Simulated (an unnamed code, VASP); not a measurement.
# K2Li2Mg2Si7O18 (glassy 64SiO2-18MgO-9Li2O-9K2O (mol %)): VASP beside the unnamed code, part 2 of 2

Aim: how closely do two programs agree when they are given the same cell, functional and k mesh? Of the first pair: The structure shown is the start of the unnamed-code relaxation below; VASP solves that cell, so the two are compared at the walk's first step.

VASP 6.6.1 and the unnamed code.

So far. Step 3 (VASP: single point, PBE, start cell, pair 1): The run ends at a pressure of -7.23 GPa, with forces up to 1.0 eV/Å.

### 5. The unnamed code: relaxation, PBE

Level of this step: the unnamed code beside VASP: Kohn-Sham DFT, plane waves, PBE (unnamed code).

This run makes the geometry at which the two programs are then compared.

The structure compared here is the end of the unnamed-code relaxation.

File input.yaml:

```yaml
crystal:
  lattice:
    - [12.70332, -0.01211, 0.00327]
    - [-0.01211, 13.2166, -0.05516]
    - [0.00327, -0.05516, 13.20087]
  atoms:
    - { symbol: Si, position: [0.62491, 0.80326, 0.78513] }
    - { symbol: Si, position: [0.57945, 0.2031, 0.29117] }
    - { symbol: Si, position: [0.06007, 0.81828, 0.1713] }
    - { symbol: Si, position: [0.88614, 0.26463, 0.44756] }
    - { symbol: Si, position: [0.00241, 0.84033, 0.40136] }
    - { symbol: Si, position: [0.60837, 0.06542, 0.49036] }
    - { symbol: Si, position: [0.0589, 0.99021, 0.0006] }
    - { symbol: Si, position: [0.51075, 0.12121, 0.8775] }
    - { symbol: Si, position: [0.27174, 0.28192, 0.06603] }
    - { symbol: Si, position: [0.38504, 0.34, 0.27143] }
    - { symbol: Si, position: [0.48194, 0.77498, 0.24189] }
    - { symbol: Si, position: [0.81779, 0.46212, 0.3118] }
    - { symbol: Si, position: [0.06726, 0.26065, 0.61694] }
    - { symbol: Si, position: [0.91981, 0.92775, 0.82024] }
    - { symbol: Si, position: [0.31464, 0.64594, 0.59941] }
    - { symbol: Si, position: [0.27003, 0.05308, 0.09637] }
    - { symbol: Si, position: [0.69624, 0.67136, 0.60269] }
    - { symbol: Si, position: [0.38675, 0.3305, 0.85679] }
    - { symbol: Si, position: [0.15676, 0.59845, 0.88288] }
    - { symbol: Si, position: [0.65659, 0.19572, 0.06897] }
    - { symbol: Si, position: [0.79344, 0.49178, 0.87525] }
    - { symbol: Si, position: [0.49732, 0.72272, 0.4685] }
    - { symbol: Si, position: [0.70668, 0.43906, 0.08854] }
    - { symbol: Si, position: [0.23158, 0.44027, 0.7003] }
    - { symbol: Si, position: [0.58971, 0.46149, 0.61808] }
    - { symbol: Si, position: [0.70958, 0.25572, 0.61875] }
    - { symbol: Si, position: [0.85254, 0.75772, 0.08593] }
    - { symbol: Si, position: [0.39119, 0.95051, 0.51292] }
    - { symbol: Si, position: [0.87223, 0.27467, 0.78251] }
    - { symbol: Si, position: [0.04465, 0.31334, 0.15708] }
[... 119 atom lines left out ...]
    - { symbol: O, position: [0.64627, 0.69772, 0.71568] }
    - { symbol: O, position: [0.5038, 0.61739, 0.89921] }
    - { symbol: O, position: [0.22682, 0.70186, 0.52864] }
    - { symbol: O, position: [0.80217, 0.46373, 0.99805] }
    - { symbol: O, position: [0.42717, 0.63526, 0.52756] }
    - { symbol: O, position: [0.80032, 0.2985, 0.54032] }
kpoints:
  mp_grid: { grid: [1, 1, 1] }
hamiltonian:
  xc: pbe
scf:
  occupations: { method: fixed }
output:
  forces: true
  eigenvalues: true
  stress: true
relax:
  f_tol: 0.05
  max_steps: 70
```

Started as:

```console
> dft run input.yaml --threads 4 --pin off --max-ram 8192MiB --backend cpu --events-out ev --progress --plain --runs-dir out
```

Numbers of over 12 decimals in the logs are rounded to 6 here.

The log of the run:

```text
[...]
Crystal: 155 atoms, lattice volume = 2216.315 Å³
Basis set: ecut = 420 eV, 43311 PW (Γ), exchange–correlation on 180×180×180 points (8 copies of the dense FFT grid, shifted against one another)
Bands: 605, of which v1, the nominal top of the filled ones, is band 450 counted from 1 (449 counted from 0)
Symmetry: 1 space group operations
[...]
k-points: 1
[...]
- { symbol: O, position: [0.344023, 0.987188, 0.414959] }
    - { symbol: O, position: [0.892701, 0.149191, 0.413904] }
    - { symbol: O, position: [0.612455, 0.704654, 0.514165] }
    - { symbol: O, position: [0.048419, 0.508186, 0.428839] }
    - { symbol: O, position: [0.523806, 0.503160, 0.710760] }
    - { symbol: O, position: [0.172203, 0.506874, 0.789807] }
    - { symbol: O, position: [0.042980, 0.435306, 0.147925] }
[...]
- { symbol: O, position: [0.217375, 0.695069, 0.547233] }
    - { symbol: O, position: [0.794185, 0.466026, 1.003051] }
    - { symbol: O, position: [0.411381, 0.637542, 0.508934] }
    - { symbol: O, position: [0.804745, 0.295533, 0.537006] }
```

Wall time 3.9 min (4 threads of AMD EPYC 9R45 (Zen 5), shared host); peak memory 3.6 GiB.

### 6. VASP: single point, PBE, relaxed cell, pair 2

The same cell, functional and mesh now go to VASP, with its own data sets.

File INCAR:

```
SYSTEM = K2Li2Mg2Si7O18
PREC = Accurate
ENCUT = 750
EDIFF = 1E-06
NELM = 120
ISMEAR = 0
SIGMA = 0.01
LREAL = Auto
ALGO = Normal
GGA = PE
NBANDS = 518
LORBIT = 11
LWAVE = .FALSE.
LCHARG = .FALSE.
ISIF = 2
LASPH = .TRUE.
GGA_COMPAT = .FALSE.
EFERMI = MIDGAP
```

File POSCAR:

```
K2Li2Mg2Si7O18
1.0
   12.7033200000     -0.0121100000      0.0032700000
   -0.0121100000     13.2166000000     -0.0551600000
    0.0032700000     -0.0551600000     13.2008700000
Si Mg Li K O
35 10 10 10 90
Direct
    0.6211700000      0.7996700000      0.7909600000
    0.5847500000      0.2060600000      0.2919300000
    0.0499100000      0.8167600000      0.1677600000
    0.8932900000      0.2636000000      0.4500400000
    0.9960900000      0.8283100000      0.3945300000
    0.6169800000      0.0689400000      0.4897800000
    0.0510800000      0.9910600000      0.0071200000
    0.5146100000      0.1221800000      0.8810800000
    0.2780200000      0.2797600000      0.0663800000
    0.3923500000      0.3419300000      0.2697200000
    0.4732900000      0.7764100000      0.2419900000
    0.8192400000      0.4525200000      0.3088100000
    0.0627100000      0.2715000000      0.6243800000
    0.9139900000      0.9237200000      0.8321700000
    0.3157900000      0.6416400000      0.5998700000
    0.2696300000      0.0494000000      0.0975000000
    0.6922800000      0.6724900000      0.6067500000
    0.3903300000      0.3297400000      0.8580500000
    0.1530900000      0.5991900000      0.8787700000
    0.6575900000      0.2009400000      0.0696900000
    0.7878100000      0.4931200000      0.8817600000
    0.4945000000      0.7228600000      0.4686900000
    0.7004700000      0.4395200000      0.0910200000
    0.2342600000      0.4410500000      0.7031500000
    0.5998400000      0.4635700000      0.6172200000
    0.7164600000      0.2563600000      0.6166100000
    0.8444100000      0.7535500000      0.0860600000
    0.4036100000      0.9516600000      0.5155700000
    0.8702900000      0.2815400000      0.7851400000
    0.0512200000      0.3137500000      0.1494600000
[... 119 atom lines left out ...]
    0.6457200000      0.6997500000      0.7185500000
    0.4981900000      0.6135700000      0.8940800000
    0.2173800000      0.6950700000      0.5472300000
    0.7941900000      0.4660300000      0.0030500000
    0.4113800000      0.6375400000      0.5089300000
    0.8047500000      0.2955300000      0.5370100000
```

File KPOINTS:

```
Automatic mesh
0
Gamma
1 1 1
0 0 0
```

Potentials, in the order of the species: Si, Mg, Li_sv, K_sv and O (PBE family, release 64).

Started as:

```console
> export OMP_NUM_THREADS=3
> mpirun -np 1 vasp_gam
```

The log of the run:

```text
[... set-up lines as in an earlier step ...]
 entering main loop
       N       E                     dE             d eps       ncg     rms          rms(c)
DAV:   1     0.101072688013E+05    0.10107E+05   -0.56178E+05  1036   0.209E+03
DAV:   2    -0.128662583201E+03   -0.10236E+05   -0.97594E+04  1300   0.468E+02
DAV:   3    -0.118848425609E+04   -0.10598E+04   -0.10516E+04  1242   0.159E+02
DAV:   4    -0.123833050898E+04   -0.49846E+02   -0.49612E+02  1400   0.323E+01
[...]
DAV:  19    -0.108279154136E+04    0.16712E-05   -0.14610E-05  1208   0.870E-03    0.169E-02
DAV:  20    -0.108279154147E+04   -0.11180E-06   -0.23214E-05  1216   0.101E-02    0.822E-03
DAV:  21    -0.108279154144E+04    0.25873E-07   -0.68535E-06  1200   0.499E-03
   1 F= -.10827915E+04 E0= -.10827915E+04  d E =0.000000E+00
```

Parts of OUTCAR (step 6):

```text
  Total      -26.1517167    -33.4021568    -24.8304392      2.0129445      5.7011048     -2.4418007
  in kB      -18.9051108    -24.1464635    -17.9499575      1.4551602      4.1213362     -1.7651810
  external PRESSURE =     -20.3338439 kB  Pullay stress =       0.0000000 kB

  FREE ENERGIE OF THE ION-ELECTRON SYSTEM (eV)
  ---------------------------------------------------
  free  energy   TOTEN  =     -1082.7915414447 eV

  energy  without entropy=    -1082.7915414447  energy(sigma->0) =    -1082.79154144

[... 1 part as in an earlier step ...]

[... 2 further parts left out ...]
[key lines of the parts left out:]
E-fermi :   3.0220
```

The run ends at a pressure of -2.03 GPa, with forces up to 0.13 eV/Å.

### 7. Comparison

What differs besides the data sets and the points named for the pairs above, as far as they apply: the data sets hold 900 valence electrons in the unnamed code (on its default PAW (the set named soft_2) files) and 820 in VASP; the cutoff is 420 eV in the unnamed code and 750 eV in VASP (PREC = Accurate, projectors in real space). Total energies have different zeros and are not compared.

The two programs side by side:

```csv
quantity,unnamed code,VASP,difference
pressure (GPa),-1.96,-2.03,+0.07
gap on the k mesh (eV),3.482,3.476,+0.006
```

Forces on 7 of the 155 atoms, those with the largest forces and the largest differences (eV/Å; atoms numbered as in POSCAR):

| atom | unnamed code x, y, z | VASP x, y, z |
| --- | --- | --- |
| Si2 | -0.004, -0.003, -0.007 | -0.019, -0.118, -0.038 |
| Si4 | 0.003, 0.038, 0.011 | 0.023, 0.121, 0.004 |
| Si15 | -0.005, 0.005, -0.023 | 0.031, -0.086, -0.040 |
| O68 | -0.002, -0.015, 0.006 | -0.022, -0.093, -0.008 |
| O93 | -0.004, 0.004, 0.004 | 0.027, 0.098, 0.034 |
| O106 | -0.007, 0.001, 0.000 | -0.082, 0.054, -0.010 |
| O138 | -0.005, 0.000, -0.004 | -0.077, -0.067, -0.028 |

The forces differ by 29 meV/Å r.m.s., where the r.m.s. force is 0.010 eV/Å in the unnamed code and 0.030 eV/Å in VASP: the atoms lie near their places of rest in the unnamed code, so a percentage would say little (all taken over all components). A gap on the mesh is an upper bound, since the band edges may lie between its points.

### 8. Results

```
r.m.s. force difference (single point, PBE, start cell, pair 1)   : 9.3 % of the r.m.s. force
r.m.s. force difference (single point, PBE, relaxed cell, pair 2) : 29 meV/Å
```

What this shows: The r.m.s. force difference is 9.3 % of the r.m.s. force (single point, PBE, start cell, pair 1), beyond the 3 % picked in this series as the mark of a large difference. The data sets hold unlike numbers of valence electrons (900 in the unnamed code and 820 in VASP), so part of the differences comes from the potentials. What causes the difference of the single point, PBE, start cell, pair 1 pair stays open here. What causes the difference of the single point, PBE, relaxed cell, pair 2 pair stays open here. Such differences can come from data sets, numerical settings and the points named under the comparisons, not from the functional's error against experiment.

### A fault in the set-up: projectors in real space

The input of VASP's single point in step 6 has LREAL = Auto at a cutoff of 750 eV. Projectors in real space are an approximation, made from tables in the data sets that end at a certain wave vector.

The rerun applies the projectors in reciprocal space. Changes to INCAR:

```diff
-LREAL = Auto
+LREAL = .FALSE.
```

VASP rounds the bands to 544 for these ranks. Started by `mpirun -np 32 vasp_gam`, it ends with:

```text
DAV:  18    -0.108278563242E+04    0.25074E-05   -0.39925E-05  1536   0.879E-03    0.208E-02
DAV:  19    -0.108278563146E+04    0.96357E-06   -0.10926E-05  1344   0.814E-03    0.112E-02
DAV:  20    -0.108278563123E+04    0.22762E-06   -0.76864E-06  1344   0.616E-03
   1 F= -.10827856E+04 E0= -.10827856E+04  d E =0.000000E+00
```

The runs of the test:

| run | LREAL | energy (eV) | gap (eV) | pressure (GPa) | largest force (eV/Å) |
| --- | --- | --- | --- | --- | --- |
| first run | Auto | -1082.7915 | 3.476 | -2.03 | 0.125 |
| rerun | off | -1082.7856 | 3.476 | -2.03 | 0.129 |

The first run was on 1 × NVIDIA H100 80GB HBM3 (shared with other runs) with 1 MPI rank × 3 threads of AMD EPYC 7R13 (Zen 3), shared host. The rerun used another build of VASP 6.6.1, on 32 MPI ranks of AMD EPYC (Zen 3) in a virtual machine, shared host.

Single force components change by up to 0.020 eV/Å. These values supersede the first ones. Other numbers and conclusions above still rest on the first settings, and may be off too.

Beside the unnamed code, whose run is unchanged (differences are the unnamed code less VASP):

| quantity | unnamed code | VASP, first | VASP, rerun | difference, first | difference, rerun |
| --- | --- | --- | --- | --- | --- |
| gap (eV) | 3.482 | 3.476 | 3.476 | +0.006 | +0.006 |
| pressure (GPa) | -1.96 | -2.03 | -2.03 | +0.07 | +0.07 |

The r.m.s. difference from the unnamed code's forces goes from 29 to 29 meV/Å.

[Lines on the potential files, build, host, timing and source positions are cut from VASP's logs without a mark.]

[Logs are printed without paths, hosts, clocks, repeated set-up lines and the standing remarks that a program may print on its own settings, such as how far it seeks lower states.]

[Hosts, paths, dates, database ids (printed as entryN), source tags and the programs' standing remarks are cut or masked in the printed files.]
